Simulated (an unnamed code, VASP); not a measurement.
# SiC: VASP beside the unnamed code, part 2 of 2

Aim: how closely do two programs agree when they are given the same cell, functional and k mesh? The cell is taken from a series of runs on this material, whose earlier steps may have relaxed, scaled, displaced or heated it; both programs get it as it stands.

VASP 6.6.1 and the unnamed code.

So far: Starting point; VASP: G0W0 gap, r2SCAN.

### Step 3. The unnamed code: G0W0 gap, r2SCAN

Level of this step: the unnamed code beside VASP: G0W0 on Kohn-Sham DFT, plane waves, r2SCAN (unnamed code).

The unnamed code runs on its PAW soft_1 files.

The same cell, functional and mesh now go to the unnamed code, which takes its cutoff from its data sets.

Input file input.yaml:

```yaml
crystal:
  lattice:
    - [3.0735139282, 0.0, 0.0]
    - [-1.5367569641, 2.6617411407, 0.0]
    - [0.0, 0.0, 5.04524771]
  atoms:
    - { symbol: Si, position: [0.33333333, 0.66666667, 0.4996024] }
    - { symbol: Si, position: [0.66666667, 0.33333333, 0.9996024] }
    - { symbol: C, position: [0.33333333, 0.66666667, 0.8753976] }
    - { symbol: C, position: [0.66666667, 0.33333333, 0.3753976] }
kpoints:
  mp_grid: { grid: [6, 6, 4] }
hamiltonian:
  xc: r2scan
  pseudopotentials: { kind: paw, paw: { folder: soft_1 } }
scf:
  occupations: { method: fixed }
gw:
  n_empty_bands: 123
  ecut_chi: 120
  qp_bands: [v2, c2]
  qp_kpoints: band_edges
  screening: { model: contour_deformation }
```

Started as:

```console
> dft run input.yaml --threads 3 --pin off --max-ram 92160MiB --backend cuda --events-out ev --progress --plain --runs-dir out --devices 1 --max-vram 13GiB
```

Numbers of over 12 decimals in the logs are rounded to 6 here.

The program printed:

```text
GPUs: using 1 of 1 available (devices: 1).
Engine: dft, x86_64-unknown-linux-gnu
Pseudopotentials: kind: paw
Pseudopotential: Si, paw, valence charge 4, recommended cutoff 500 eV (meta_gga), soft_1/Si.paw
Pseudopotential: C, paw, valence charge 4, recommended cutoff 500 eV (meta_gga), soft_1/C.paw
Functional definition: r2SCAN
  parameter k0 = 0.174
  parameter k1 = 0.065
  parameter a1 = 4.9479
  exchange = r2scan_x(k0 = k0, k1 = k1, a1 = a1)
  correlation = r2scan_c
device memory: the entry about to start is reckoned to put 0.6 GiB on a device that reports 50.8 GiB free (of which the cap on the GPU budget leaves the run 13.0 GiB)
GPU FFT provider: cuFFT
GPU libraries: cuBLAS 13.8.2, cuFFT 12.4.0, cuSOLVER 12.3.4
Crystal: 4 atoms, lattice volume = 41.275 Å³
Basis set: ecut = 500 eV, 1099 PW (Γ), exchange–correlation on 96×96×160 points (64 copies of the dense FFT grid, shifted against one another)
Bands: 12, of which v1, the nominal top of the filled ones, is band 8 counted from 1 (7 counted from 0)
Symmetry: 12 space group operations
Space group: P63mc (ITA 186), of the structure as read, at distance tolerance 3.5e-5 Å
k-points: 21 of 144 (time reversal used)
Non-local potential: Si, projectors of the file, l = 0: 2, l = 1: 2, l = 2: 1
Non-local potential: C, projectors of the file, l = 0: 2, l = 1: 2, l = 2: 1
PAW form: soft (Blöchl's): semilocal exchange-correlation on the pseudo side does not see the compensation charge
PAW frozen core: Si, regenerated for the run's functional (the file was generated under x = pbe(κ = 0.804, μ = 0.219515), c = pbe(β = 0.066725))
PAW frozen core: C, regenerated for the run's functional (the file was generated under x = pbe(κ = 0.804, μ = 0.219515), c = pbe(β = 0.066725))
PAW one-centre angular grid: Si, 302 points (default); XC on 160 Gauss nodes
PAW one-centre angular grid: C, 302 points (default); XC on 219 of its mesh's 2255 points in the sphere
Initial density: superposition of atomic densities (chi_scale 0.1, normalization cell, long waves kept (reshape's long-wave potential 0.00 eV rms))
Initial wavefunctions: pseudopotential atomic-orbital guess
GPU buffer pool allocated for 23040 grid points (all kernels)
GPU transforms: local potential and band sums: pruned to the plane-wave sphere, on 24×24×40
Functional: x = r2scan, c = r2scan; τ floored in thin density (d = 2e-4 eV/Å³)
SCF iter   1: F=—  HF=-1784.851136 eV  |F-HF|=—  |Δ(HF+E_count)|=         —  Δρ=1.34e-1  dr2=9.08e0  dr2_τ=1.05e0  ethr=3.10e-3  ⟨swp⟩=4.1  Hψ=1499  notcnv=0  defer=36
preconditioner: auto → none  [insulator: Δε(μ)=4.445 eV  Ē_g=13.564 eV  n_scr=2 (ndim 8)  ℏωp=23.1 eV  f_vac=0.000  ε∞_Penn≈3.9]
SCF iter   2: F=—  HF=-1782.536679 eV  |F-HF|=—  |Δ(HF+E_count)|=    2.31e0  Δρ=4.34e-2  dr2=3.88e-1  dr2_τ=2.01e-1  ethr=3.10e-3  ⟨swp⟩=3.2  Hψ=756  notcnv=0  defer=32
SCF iter   3: F=—  HF=-1782.613764 eV  |F-HF|=—  |Δ(HF+E_count)|=   7.71e-2  Δρ=2.01e-2  dr2=8.68e-2  dr2_τ=2.70e-3  ethr=2.42e-3  ⟨swp⟩=2.0  Hψ=467  notcnv=0  defer=38
SCF iter   4: F=—  HF=-1782.633520 eV  |F-HF|=—  |Δ(HF+E_count)|=   1.98e-2  Δρ=4.63e-3  dr2=4.31e-3  dr2_τ=1.27e-4  ethr=5.42e-4  ⟨swp⟩=2.0  Hψ=296  notcnv=0  defer=40
SCF iter   5: F=—  HF=-1782.634822 eV  |F-HF|=—  |Δ(HF+E_count)|=   1.30e-3  Δρ=6.15e-4  dr2=8.19e-5  dr2_τ=2.19e-6  ethr=2.69e-5  ⟨swp⟩=2.9  Hψ=441  notcnv=0  defer=40
SCF iter   6: F=—  HF=-1782.634860 eV  |F-HF|=—  |Δ(HF+E_count)|=   3.87e-5  Δρ=5.73e-5  dr2=7.45e-7  dr2_τ=1.61e-8  ethr=5.12e-7  ⟨swp⟩=2.1  Hψ=422  notcnv=0  defer=27
SCF iter   7: F=-1782.634861 eV  HF=-1782.634861 eV  |F-HF|=1.14e-9  |Δ(HF+E_count)|=   3.86e-7  Δρ=4.10e-6  dr2=3.38e-9  dr2_τ=2.81e-10  ethr=6.25e-10  ⟨swp⟩=6.1  Hψ=1445  notcnv=0
SCF 1 converged in 7 iterations: F = -1782.634861 eV  dr2 = 3.38e-9
  greatest PAW one-centre occupation: 0.659 electrons in one spin orbital (limit 2), on the C atom at site 3 (counted from 0), in its partial waves of l = 0
device memory: the entry about to start is reckoned to put 0.7 GiB on a device that reports 50.0 GiB free (of which the cap on the GPU budget leaves the run 13.0 GiB)
NSCF: frozen V_eff on 21 k-points, pencils in batches of 32, up to order 48
the band table was solved once the SCF had ended and its energy, with any forces and stress, was formed, with the checks that follow a solve (1717 applications of the Hamiltonian). They found nothing against the state; the energy, forces and stress were not computed again (output.eigenvalues in the input reference)
device memory: the entry about to start is reckoned to put 2.5 GiB on a device that reports 48.2 GiB free (of which the cap on the GPU budget leaves the run 13.0 GiB)
NSCF: frozen V_eff on 21 k-points
G₀W₀ screening: q 1/21
[... further progress lines ...]
SCF converged after 7 iterations
Free energy (F): -1782.634861 eV
Harris-Foulkes:  -1782.634861 eV  (|F-HF|=1.14e-9)
Internal energy: -1782.634861 eV  (E = F + TS)
E sigma→0 (E₀):  -1782.634861 eV
Fermi energy:    9.553555 eV
--- Per-component energies (eV) ---
  E_band       = 51.473451
  E_kinetic    = 268.008388
  E_local      = -191.611188  (includes V_loc(G=0)·N_el)
  E_nonlocal   = 87.901401
  E_hartree    = 65.425946
  E_xc         = -203.046676
  E_vxc        = -235.845447  (∫ρ·V_xc dr)
  E_paw        = -1239.864693  (= ΣΔE_a)
  E_vpaw       = -18.789514  (= ΣTr[D̂ρ^β])
  E_aug_tail   = 0.000029  (compensation charges beyond the density's cutoff)
  E_vtau       = 10.957658  (kinetic-family band-sum trace: ∫τ·v_τ [+ j·A + Jᵃ·Aᵃ] dr)
  E_ewald      = -569.245654
  E_core_change = -0.202414  (= ΣΔE_core)
  E_smearing   = -0.000000  (= −TS)
  E_closure    = 0.000000  (closes the sum)
  Σ components = -1782.634861   (vs F -1782.634861, Δ=0.00e0)
--- Band table (eV; the first three rows and the last of 21) ---
  k-point 0: bands = [... 4 lower, 8.1671, 9.4414, 9.5536, 9.5536, 14.9292, 16.3084, 16.7484, 16.7484]
  k-point 1: bands = [... 4 lower, 8.3440, 8.3440, 9.3204, 9.3204, 15.2196, 16.8665, 16.8665, 17.1817]
  k-point 2: bands = [... 4 lower, 8.8041, 8.8041, 8.8041, 8.8041, 16.0481, 16.0481, 17.4455, 17.4455]
  k-point 20: bands = [... 4 lower, 3.7108, 3.7108, 7.7283, 7.7283, 15.1416, 15.1416, 16.1091, 16.1091]
--- G₀W₀: contour deformation, 6 samples at zero and on the imaginary axis and 1 off it, 144 q-points, 123 empty bands' worth ---
  eigenvalues of the whole cell's RPA ε∞ on this k-mesh (on a slab, of 1 + 4πα/V) = 6.2036, 6.2478, 6.2478; static W/v taken at q = 0 is 0.160370
  bands read: the sum over 131 bands ends inside a degenerate multiplet in 8 slots, whose members it reads at an even weight; the widest, k=2: bands 129 to 132 (counted from 1) at 3/4 each
  gw.qp_kpoints: band_edges: 12 of 21 stored k-points solved, in 1 pass; an edge of the gap read off the rows below is read off those points alone
    valence top: of the k-points left out ik 2 came nearest to being solved in a further pass, in band 8 (counted from 1, as in the quasiparticle table): it holds the edge there only if its correction is more favourable than any solved in that band by at least 0.749 eV; those differ by 0.220 eV
    conduction bottom: of the k-points left out ik 11 came nearest to being solved in a further pass, in band 9 (counted from 1, as in the quasiparticle table): it holds the edge there only if its correction is more favourable than any solved in that band by at least 1.066 eV; those differ by 0.217 eV
    ik  band        ε_KS         Σx   Σc(E_QP)       V_xc       Z   E_QP_lin       E_QP  E_QP is
     0     7      9.5536   -18.4084     2.0770   -15.9600  0.8021     9.1813     9.1821  root
     0     8      9.5536   -18.4084     2.0770   -15.9600  0.8021     9.1813     9.1821  root
     0     9     14.9292    -9.0550    -4.5816   -13.9922  0.8150    15.2856    15.2847  root
     0    10     16.3084    -9.1254    -4.9812   -14.4925  0.7993    16.6956    16.6944  root
     1     7      9.3204   -18.4678     2.1442   -15.9337  0.8014     8.9296     8.9306  root
     1     8      9.3204   -18.4678     2.1442   -15.9337  0.8014     8.9296     8.9306  root
     1     9     15.2196    -8.9728    -4.6367   -13.9674  0.8140    15.5784    15.5775  root
     1    10     16.8665    -7.5779    -4.8813   -12.8654  0.8108    17.2741    17.2727  root
     3     7      9.0654   -18.3440     2.1120   -15.8277  0.8011     8.6600     8.6611  root
     3     8      9.2515   -18.5508     2.1633   -15.9937  0.8011     8.8567     8.8577  root
     3     9     14.9490    -7.8034    -4.5341   -12.6310  0.8186    15.2431    15.2425  root
     3    10     16.8934    -8.3827    -5.0543   -13.8371  0.7994    17.2950    17.2936  root
     4     7      8.4365   -18.2689     2.2787   -15.5429  0.7987     7.9878     7.9892  root
     4     8      8.9165   -18.5089     2.2352   -15.8560  0.8001     8.4976     8.4988  root
     4     9     14.8650    -7.6165    -4.5351   -12.4387  0.8191    15.1527    15.1522  root
     4    10     16.5775    -7.3373    -4.8681   -12.5338  0.8093    16.9069    16.9059  root
     6     7      7.6641   -17.9558     2.3461   -15.1150  0.7964     7.1675     7.1693  root
     6     8      8.5957   -18.6513     2.3312   -15.8840  0.7986     8.1583     8.1596  root
     6     9     13.3890    -7.3616    -4.2428   -11.8279  0.8262    13.6128    13.6124  root
     6    10     14.9242    -6.8974    -4.5234   -11.7151  0.8155    15.2191    15.2185  root
     7     7      7.9390   -18.3905     2.4006   -15.5204  0.7963     7.4678     7.4695  root
     7     8      8.1718   -18.5640     2.4202   -15.6806  0.7970     7.7070     7.7085  root
     7     9     13.3434    -7.4775    -4.2260   -11.9351  0.8248    13.5753    13.5749  root
     7    10     14.4061    -7.0402    -4.4619   -11.7631  0.8206    14.6676    14.6671  root
[...]
18     7      5.3635   -18.1700     3.0794   -14.5015  0.7772     4.7706     4.7744  root
    18     8      5.5595   -18.1475     3.0697   -14.4866  0.7797     4.9644     4.9684  root
    18     9     12.1985    -6.1585    -3.9970   -10.2968  0.8313    12.3398    12.3397  root
    18    10     18.3926    -6.6405    -5.3145   -12.2373  0.7856    18.6760    18.6749  root
    20     7      7.7283   -18.6939     2.5007   -15.7168  0.7947     7.2501     7.2518  root
    20     8      7.7283   -18.6939     2.5007   -15.7168  0.7947     7.2501     7.2518  root
    20     9     15.1416    -7.8150    -4.5523   -12.6982  0.8190    15.4733    15.4725  root
    20    10     15.1416    -7.8150    -4.5523   -12.6982  0.8190    15.4733    15.4725  root
```

Elapsed: 21 s, on 1 × NVIDIA H100 80GB HBM3 (shared by up to 6 runs) with 3 threads of AMD EPYC 7R13 (Zen 3), shared host; peak memory 1.2 GiB.

### Step 4. Differences

Known differences besides the potentials themselves: VASP keeps PBE cores, the unnamed code makes them for the functional; fixed occupations in the unnamed code, narrow Gaussian smearing in VASP; the cutoff is 500 eV in the unnamed code and 440 eV in VASP; the unnamed code integrates over frequency by contour deformation, VASP on a grid of NOMEGA points; the unnamed code's G0W0 levels solve the quasiparticle equation, VASP's are linearised. Total energies have different zeros and are not compared.

Compared:

```csv
quantity,unnamed code,VASP,difference
G0W0 gap on the mesh (eV),3.16,3.13,+0.03
Kohn-Sham gap under it (eV),2.64,2.65,-0.01
```

### Step 5. Outcome

- difference in G0W0 gap on the mesh (G0W0 gap, r2SCAN): 0.028 eV

In words: The difference in G0W0 gap on the mesh is 0.028 eV (G0W0 gap, r2SCAN). How closely two codes agree says nothing of how well the functional describes the real material.

[Lines on the potential files, build, host, timing and source positions are cut from VASP's logs without a mark.]

[Logs are printed without paths, hosts, clocks, repeated set-up lines and the standing remarks that a program may print on its own settings, such as how far it seeks lower states.]

[Hosts, paths, dates, database ids (printed as entryN), source tags and the programs' standing remarks are cut or masked in the printed files.]
